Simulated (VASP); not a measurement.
Runs of VASP 6.6.1 on Si3Bi. The structure is that of space group Fm-3m (No. 225), or close to it. The cells are those of the table. The cell was generated, and may not be a known phase.

| task | cell | k mesh | cutoff (eV) | gap on the mesh (eV) | pressure (GPa) | relaxed volume (Å³/atom) |
| --- | --- | --- | --- | --- | --- | --- |
| single point | a = 4.911 Å, angles 60.0°, 4 atoms | 4 × 4 × 4 | 520 | none | (a) | - |
| relaxation of cell and atoms | relaxed from a = 4.776 Å, angles 60.0°, 4 atoms | 12 × 12 × 12 | 600 | - | 0.0 | 19.88 |
| single point | a = 4.827 Å, angles 60.0°, 4 atoms | 12 × 12 × 12 | 520 | none | 0.0 | - |
| single point | a = 4.776 Å, angles 60.0°, 4 atoms | 4 × 4 × 4 | 520 | none | -0.4 | - |
| relaxation of cell and atoms | relaxed from a = 4.911 Å, angles 60.0°, 4 atoms | 4 × 4 × 4 | 600 | - | 0.0 | 19.20 |

Alike in all rows: level PBE; potentials or basis VASP PAW PBE potentials, release 64 (Si, Bi_d); no spin polarisation; smearing gaussian 0.1 eV.

Q: Fill in the values left out.

A: (a) -5.0.

Caveats: some runs use coarse meshes; spin-orbit coupling is left out, which moves the levels of the heavy elements; the highest band isn't always empty, so the run may have too few bands (at least some runs).

A k mesh can miss the band edges, and the runs leave out spin-orbit coupling on Bi.

A gap of «none» marks levels without a gap at the run's occupations.

Wall-clock times with 4 atoms in the input: PBE single point (3 runs), 27 s to 2.5 min each; PBE cell relaxation (2 runs), 79 s to 7.8 min each. They ran on one MPI rank of Intel Xeon 8259CL. Launch command: `mpirun -np 1 vasp_std > vasp.out`. Each time covers all that its run computed. The hosts were shared with other jobs, which can slow a run.

Refining the calculation:

There is a warning in the output of some of the VASP runs behind these results:

```
Your highest band is occupied at some k-points! Unless you are
performing a calculation for an insulator or semiconductor, without
unoccupied bands, you have included TOO FEW BANDS!! Please increase
the parameter NBANDS in file INCAR to ensure that the highest band
is unoccupied at all k-points. It is always recommended to include
a few unoccupied bands to accelerate the convergence of
molecular-dynamics runs (even for insulators or semiconductors),
since the presence of unoccupied bands improves wavefunction
prediction and helps to suppress 'band-crossings'.
```

With so few bands the highest one wasn't always empty. A run without an empty band can't tell whether further states should be occupied, and if they should, its results are off.

The runs in the next table were repeated with the change shown and all else as before. The warning no longer appears. No other runs are compared here.

| run | change | quantity | first run | second run |
| --- | --- | --- | --- | --- |
| Si3Bi, PBE, 4×4×4 mesh | NBANDS default → 24 | relaxed volume per atom (Å³) | 19.20 | 19.18 |
| Si3Bi, PBE, 12×12×12 mesh | NBANDS default → 24 | relaxed volume per atom (Å³) | 19.88 | 19.89 |

The values in the table hardly move, which could only be known by checking.

All runs used VASP 6.6.1, the later ones in a build with local bug fixes that don't change this comparison. The second runs took 40 s to 260 s each on one core of an Intel Xeon, on a shared host.
